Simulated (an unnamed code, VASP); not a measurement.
# Al3BC in two plane-wave programs, part 2 of 2

Wanted: the spread between two codes on one cell, functional and k mesh. The cell is taken from a series of runs on this material, whose earlier steps may have relaxed, scaled, displaced or heated it; both programs get it as it stands.

VASP 6.6.1 and the unnamed code.

So far: The starting structure; VASP: dielectric response, PBEsol.

## (3) the unnamed code: dielectric response, PBEsol

Level of this step: the unnamed code beside VASP: Kohn-Sham DFT, plane waves, PBEsol (unnamed code).

The unnamed code runs on its default PAW (the set named soft_2) files.

The same cell, functional and mesh now go to the unnamed code, which takes its cutoff from its data sets.

The input, input.yaml:

```yaml
crystal:
  lattice:
    - [3.4811766621, 0.0, 0.0]
    - [-1.7405883311, 3.0147874245, 0.0]
    - [0.0, 0.0, 11.46837206]
  atoms:
    - { symbol: Al, position: [0.6666666667, 0.3333333333, 0.92424496] }
    - { symbol: Al, position: [0.3333333333, 0.6666666667, 0.07575504] }
    - { symbol: Al, position: [0.3333333333, 0.6666666667, 0.42424496] }
    - { symbol: Al, position: [0.6666666667, 0.3333333333, 0.57575504] }
    - { symbol: Al, position: [0.0, 0.0, 0.75] }
    - { symbol: Al, position: [0.0, 0.0, 0.25] }
    - { symbol: B, position: [0.0, 0.0, 0.0] }
    - { symbol: B, position: [0.0, 0.0, 0.5] }
    - { symbol: C, position: [0.3333333333, 0.6666666667, 0.25] }
    - { symbol: C, position: [0.6666666667, 0.3333333333, 0.75] }
kpoints:
  mp_grid: { grid: [6, 6, 2] }
hamiltonian:
  xc: pbesol
scf:
  occupations: { method: fixed }
dielectric: {}
```

Started as:

```bash
> dft run input.yaml --threads 4 --pin off --max-ram 7372MiB --backend cpu --events-out ev --progress --plain --runs-dir out
```

Numbers of over 12 decimals in the logs are rounded to 6 here.

The log of the run:

```text
Engine: dft, aarch64-unknown-linux-gnu
Pseudopotentials: kind: paw
Pseudopotential: Al, paw, valence charge 3, recommended cutoff 420 eV (normal), Al.paw
Pseudopotential: B, paw, valence charge 3, recommended cutoff 420 eV (normal), B.paw
Pseudopotential: C, paw, valence charge 4, recommended cutoff 420 eV (normal), C.paw
Functional definition: PBEsol
  exchange = pbesol_x
  correlation = pbesol_c
Crystal: 10 atoms, lattice volume = 120.361 Å³
Basis set: ecut = 420 eV, 2325 PW (Γ), exchange–correlation on 48×48×160 points (8 copies of the dense FFT grid, shifted against one another)
Bands: 26, of which v1, the nominal top of the filled ones, is band 16 counted from 1 (15 counted from 0)
Symmetry: 24 space group operations
k-points: 26 of 72 (irreducible under 2 space group operations, time reversal used)
Non-local potential: Al, projectors of the file, l = 0: 2, l = 1: 2, l = 2: 1
Non-local potential: B, projectors of the file, l = 0: 2, l = 1: 2, l = 2: 1
Non-local potential: C, projectors of the file, l = 0: 2, l = 1: 2, l = 2: 1
PAW form: soft (Blöchl's): semilocal exchange-correlation on the pseudo side does not see the compensation charge
PAW frozen core: Al, regenerated for the run's functional, and the local potential with it (the file was generated under x = pbe(κ = 0.804, μ = 0.219515), c = pbe(β = 0.066725))
PAW frozen core: B, regenerated for the run's functional, and the local potential with it (the file was generated under x = pbe(κ = 0.804, μ = 0.219515), c = pbe(β = 0.066725))
PAW frozen core: C, regenerated for the run's functional, and the local potential with it (the file was generated under x = pbe(κ = 0.804, μ = 0.219515), c = pbe(β = 0.066725))
PAW one-centre angular grid: Al, 110 points (default); XC on 64 Gauss nodes
PAW one-centre angular grid: B, 110 points (default); XC on 64 Gauss nodes
PAW one-centre angular grid: C, 110 points (default); XC on 64 Gauss nodes
Initial density: superposition of atomic densities (neutral atoms: chi_scale 0, normalization atom), corrected by the library's trained network
Initial wavefunctions: pseudopotential atomic-orbital guess
Functional: x = pbesol(κ = 0.804, μ = 0.123457), c = pbesol(β = 0.046)
SCF iter   1: F=—  HF=-3946.871517 eV  |F-HF|=—  |Δ(HF+E_count)|=         —  Δρ=4.96e-3  dr2=3.56e-2  ethr=1.77e-3  ⟨swp⟩=4.0  Hψ=2940  notcnv=0  defer=195
preconditioner: auto → Resta (q_TF=auto, 2.188 Å⁻¹)  ε∞=5.0  [insulator: Δε(μ)=0.380 eV  Ē_g=9.524 eV  n_scr=24 (ndim 8)  ℏωp=19.1 eV  f_vac=0.000  ε∞_Penn≈5.0]
SCF iter   2: F=—  HF=-3946.862942 eV  |F-HF|=—  |Δ(HF+E_count)|=   8.58e-3  Δρ=1.75e-3  dr2=2.79e-3  ethr=1.11e-4  ⟨swp⟩=2.5  Hψ=1243  notcnv=0  defer=206
SCF iter   3: F=—  HF=-3946.862733 eV  |F-HF|=—  |Δ(HF+E_count)|=   2.09e-4  Δρ=7.77e-4  dr2=5.88e-4  ethr=8.71e-6  ⟨swp⟩=1.5  Hψ=605  notcnv=0  defer=206
SCF iter   4: F=—  HF=-3946.862705 eV  |F-HF|=—  |Δ(HF+E_count)|=   2.83e-5  Δρ=7.98e-5  dr2=1.25e-5  ethr=1.84e-6  ⟨swp⟩=1.1  Hψ=605  notcnv=0  defer=160
SCF iter   5: F=—  HF=-3946.862706 eV  |F-HF|=—  |Δ(HF+E_count)|=   7.87e-7  Δρ=2.68e-5  dr2=9.67e-7  ethr=3.90e-8  ⟨swp⟩=2.9  Hψ=996  notcnv=0  defer=110
SCF iter   6: F=—  HF=-3946.862706 eV  |F-HF|=—  |Δ(HF+E_count)|=   1.82e-7  Δρ=2.94e-6  dr2=9.59e-9  ethr=3.02e-9  ⟨swp⟩=2.3  Hψ=958  notcnv=0  defer=103
SCF iter   7: F=—  HF=-3946.862706 eV  |F-HF|=—  |Δ(HF+E_count)|=   1.43e-9  Δρ=4.10e-7  dr2=2.68e-10  ethr=3.00e-11  ⟨swp⟩=2.4  Hψ=965  notcnv=0  defer=103
SCF iter   8: F=-3946.862706 eV  HF=-3946.862706 eV  |F-HF|=1.82e-12  |Δ(HF+E_count)|=  3.09e-11  Δρ=4.53e-8  dr2=2.64e-12  ethr=1.00e-12  ⟨swp⟩=9.2  Hψ=2912  notcnv=0
SCF 1 converged in 8 iterations: F = -3946.862706 eV  dr2 = 2.64e-12
  greatest PAW one-centre occupation: 0.643 electrons in one spin orbital (limit 2), on the C atom at site 9 (counted from 0), in its partial waves of l = 0
DFPT response loops at Γ: preconditioner auto → Resta (q_TF=auto, 2.188 Å⁻¹)  ε∞=12.6 (no band partly filled); β = 1.00, the filter's whole step (`scf.mixing.beta` (0.50) is not read by the response loops at its default; to damp them type it under 1.00, their step now; it binds the ground state too); Broyden in place of MSR1
── the response to a field inside a basis, on 18×18×6 k-points: an SCF that follows is theirs, and a resumed run solves both again ──
Bands: 17, of which v1, the nominal top of the filled ones, is band 16 counted from 1 (15 counted from 0)
k-points: 270 of 1944 (irreducible under 8 space group operations)
Initial density: handed on by an earlier stage of this run
Initial wavefunctions: pseudopotential atomic-orbital guess (no wavefunctions were taken with the density)
Eigensolver: Dense (270 Hₖ)
SCF iter   1: F=—  HF=-3946.895251 eV  |F-HF|=—  |Δ(HF+E_count)|=         —  Δρ=6.00e-4  dr2=6.65e-4  ethr=1.00e-1
preconditioner: auto → Resta (q_TF=auto, 2.188 Å⁻¹)  ε∞=7.7  [insulator: Δε(μ)=0.443 eV  Ē_g=7.375 eV  n_scr=24 (ndim 8)  ℏωp=19.1 eV  f_vac=0.000  ε∞_Penn≈7.7]
SCF iter   2: F=—  HF=-3946.895078 eV  |F-HF|=—  |Δ(HF+E_count)|=   1.74e-4  Δρ=2.57e-4  dr2=9.72e-5  ethr=2.08e-6
SCF iter   3: F=—  HF=-3946.895054 eV  |F-HF|=—  |Δ(HF+E_count)|=   2.38e-5  Δρ=6.64e-5  dr2=3.71e-6  ethr=3.04e-7
SCF iter   4: F=-3946.895054 eV  HF=-3946.895054 eV  |F-HF|=9.12e-9  |Δ(HF+E_count)|=   2.89e-7  Δρ=5.93e-6  dr2=4.78e-8  ethr=1.16e-8
SCF 1 converged in 4 iterations: F = -3946.895054 eV  dr2 = 4.78e-8
  greatest PAW one-centre occupation: 0.644 electrons in one spin orbital (limit 2), on the C atom at site 9 (counted from 0), in its partial waves of l = 0
DFPT response loops at Γ: preconditioner auto → Resta (q_TF=auto, 2.188 Å⁻¹)  ε∞=11.5 (no band partly filled); β = 1.00, the filter's whole step (`scf.mixing.beta` (0.50) is not read by the response loops at its default; to damp them type it under 1.00, their step now; it binds the ground state too); Broyden in place of MSR1
SCF converged after 8 iterations
Free energy (F): -3946.862706 eV
Harris-Foulkes:  -3946.862706 eV  (|F-HF|=1.82e-12)
Internal energy: -3946.862706 eV  (E = F + TS)
E sigma→0 (E₀):  -3946.862706 eV
Fermi energy:    8.635327 eV
--- Per-component energies (eV) ---
  E_band       = 95.932884
  E_kinetic    = 428.230761
  E_local      = -269.937303  (includes V_loc(G=0)·N_el)
  E_nonlocal   = 136.582496
  E_hartree    = 109.791227
  E_xc         = -401.623221
  E_vxc        = -377.478881  (∫ρ·V_xc dr)
  E_paw        = -3070.688798  (= ΣΔE_a)
  E_vpaw       = -41.046650  (= ΣTr[D̂ρ^β])
  E_aug_tail   = -0.000006  (compensation charges beyond the density's cutoff)
  E_ewald      = -879.404320
  E_core_change = 0.186457  (= ΣΔE_core)
  E_smearing   = -0.000000  (= −TS)
  E_closure    = 0.000000  (closes the sum)
  Σ components = -3946.862706   (vs F -3946.862706, Δ=0.00e0)
--- Band table (eV; the first three rows and the last of 26) ---
  k-point 0: bands = [... 12 lower, 8.5041, 8.5041, 8.6353, 8.6353, 10.2589, 12.1185, 12.5336, 12.5336, ... 6 higher]
  k-point 1: bands = [... 12 lower, 8.5686, 8.5686, 8.5686, 8.5686, 11.1954, 11.1954, 12.6893, 12.6893, ... 6 higher]
  k-point 2: bands = [... 12 lower, 7.0457, 7.7555, 7.8123, 8.1279, 10.9189, 11.7215, 11.9475, 12.3461, ... 6 higher]
  k-point 25: bands = [... 12 lower, 5.4223, 5.4223, 6.8039, 6.8039, 10.4729, 10.4729, 11.4924, 11.4924, ... 6 higher]
--- Dielectric response (ions clamped): 3 representative field directions + reference, inside a basis on a mesh of 1944 k-points (Σ response iterations 9) ---
  ε∞ (high-frequency dielectric tensor):
       10.824665     0.000000     0.000000
        0.000000    10.824665     0.000000
        0.000000     0.000000    14.423649
  Born effective charges Z* (e; rows j = field, columns β = displacement):
    site 0:
         2.29413    0.00000   -0.00000
         0.00000    2.29413    0.00000
        -0.00000    0.00000    2.25493
    site 1:
         2.29413    0.00000   -0.00000
         0.00000    2.29413    0.00000
        -0.00000    0.00000    2.25493
    site 2:
         2.29413    0.00000    0.00000
         0.00000    2.29413   -0.00000
         0.00000   -0.00000    2.25493
    site 3:
         2.29413    0.00000    0.00000
         0.00000    2.29413   -0.00000
         0.00000   -0.00000    2.25493
    site 4:
         2.25229    0.00000    0.00000
         0.00000    2.25229   -0.00000
        -0.00000   -0.00000    4.14104
    site 5:
         2.25229    0.00000    0.00000
         0.00000    2.25229   -0.00000
        -0.00000   -0.00000    4.14104
    site 6:
        -4.03498   -0.00000    0.00000
        -0.00000   -4.03498   -0.00000
         0.00000    0.00000   -3.62122
    site 7:
        -4.03498   -0.00000   -0.00000
        -0.00000   -4.03498    0.00000
        -0.00000    0.00000   -3.62122
    site 8:
        -2.80558    0.00000    0.00000
         0.00000   -2.80558   -0.00000
        -0.00000   -0.00000   -5.02969
    site 9:
        -2.80558    0.00000    0.00000
         0.00000   -2.80558   -0.00000
        -0.00000   -0.00000   -5.02969
  Z* charge neutrality: 5.709e-3 e pre-enforcement
  solved inside a basis spanned on kpoints, on 18×18×6 k-points: ε∞ is read to err by 7.1e-2, Z* by 2.3e-2 e (field_mesh: kpoints solves on kpoints); Z* is corrected for what the basis lacks
```

It took 73 s on 4 threads of Arm Neoverse V1, shared host; peak memory 2.3 GiB.

In the SCF lines HF is the Harris–Foulkes energy and dr2 the Hartree energy of the density residual, in eV; the loop may stop once dr2 is under the threshold and the program's other checks hold. Hψ counts applications of the Hamiltonian.

## (4) Side by side

Known differences besides the potentials themselves: fixed occupations in the unnamed code, narrow Gaussian smearing in VASP; VASP's response is taken on the typed mesh, the unnamed code refines its own for the field response alone; the cutoff is 420 eV in the unnamed code and 520 eV in VASP; the unnamed code makes its cores anew for this functional, VASP keeps those of its PBE data sets. Total energies have different zeros and are not compared.

The two programs side by side:

```tsv
quantity	unnamed code	VASP	difference
ε∞ xx	10.82	12.85	-15.73 %
ε∞ yy	10.82	12.85	-15.73 %
ε∞ zz	14.42	16.64	-13.29 %
```

## (5) What came out

```json
{"difference in ε∞ xx (dielectric response, PBEsol)": "-16 %"}
```

The difference in ε∞ xx is -16 % (dielectric response, PBEsol), beyond the 5 % picked in this series as the mark of a large difference. What causes the difference of the dielectric response, PBEsol pair stays open here. Such differences can come from data sets, numerical settings and the points named under the comparisons, not from the functional's error against experiment.

## Rerun: too coarse a k mesh for the dielectric tensor

The run discussed here is shown in an earlier part, not in this one.

The dielectric tensor of VASP's dielectric run of Al3BC at PBEsol comes from a 6×6×2 mesh. It converges far more slowly with the k mesh than the energy does, because the transitions with the least energy weigh most and often lie in a small part of the zone. VASP doesn't warn of that, so only denser meshes can show it.

The rerun has a denser mesh.

KPOINTS:

```
Automatic mesh
0
Gamma
24 24 8
0 0 0
```

VASP rounds the bands to 32 for these ranks. Before and after:

| run | k mesh | ε∞ xx | ε∞ zz |
| --- | --- | --- | --- |
| first run | 6×6×2 | 12.845 | 16.635 |
| the same again | 6×6×2 | 12.845 | 16.635 |
| test | 9×9×3 | 11.356 | 15.178 |
| test | 12×12×4 | 10.970 | 14.661 |
| test | 18×18×6 | 10.838 | 14.466 |
| rerun | 24×24×8 | 10.828 | 14.450 |

The last two rows agree within 0.016 in ε∞, so these results are converged in this setting to about that. The first run was on 2 MPI ranks of Intel Xeon Platinum 8559C (Emerald Rapids), shared host. The new runs used another build of VASP 6.6.1, on 16 MPI ranks of AMD EPYC (Zen 3) in a virtual machine, shared host.

ε∞ xx goes from 12.845 to 10.828 (-15.7 %) and ε∞ zz goes from 16.635 to 14.450 (-13.1 %). The new values replace the first ones. The other numbers above are still those of the first settings.

Beside the unnamed code, whose run is unchanged and keeps its own mesh (differences are the unnamed code less VASP):

| quantity | unnamed code | VASP, first | VASP, rerun | difference, first | difference, rerun |
| --- | --- | --- | --- | --- | --- |
| ε∞ xx | 10.825 | 12.845 | 10.828 | -2.020 | -0.004 |
| ε∞ zz | 14.424 | 16.635 | 14.450 | -2.212 | -0.027 |

The rerun lies closer to the unnamed code in every row, so VASP's set-up was at least part of the first difference there.

[Lines on the potential files, build, host, timing and source positions are cut from VASP's logs without a mark.]

[Logs are printed without paths, hosts, clocks, repeated set-up lines and the standing remarks that a program may print on its own settings, such as how far it seeks lower states.]

[Hosts, paths, dates, database ids (printed as entryN), source tags and the programs' standing remarks are cut or masked in the printed files.]

[VASP runs that did not converge can be left out without a line of their own.]
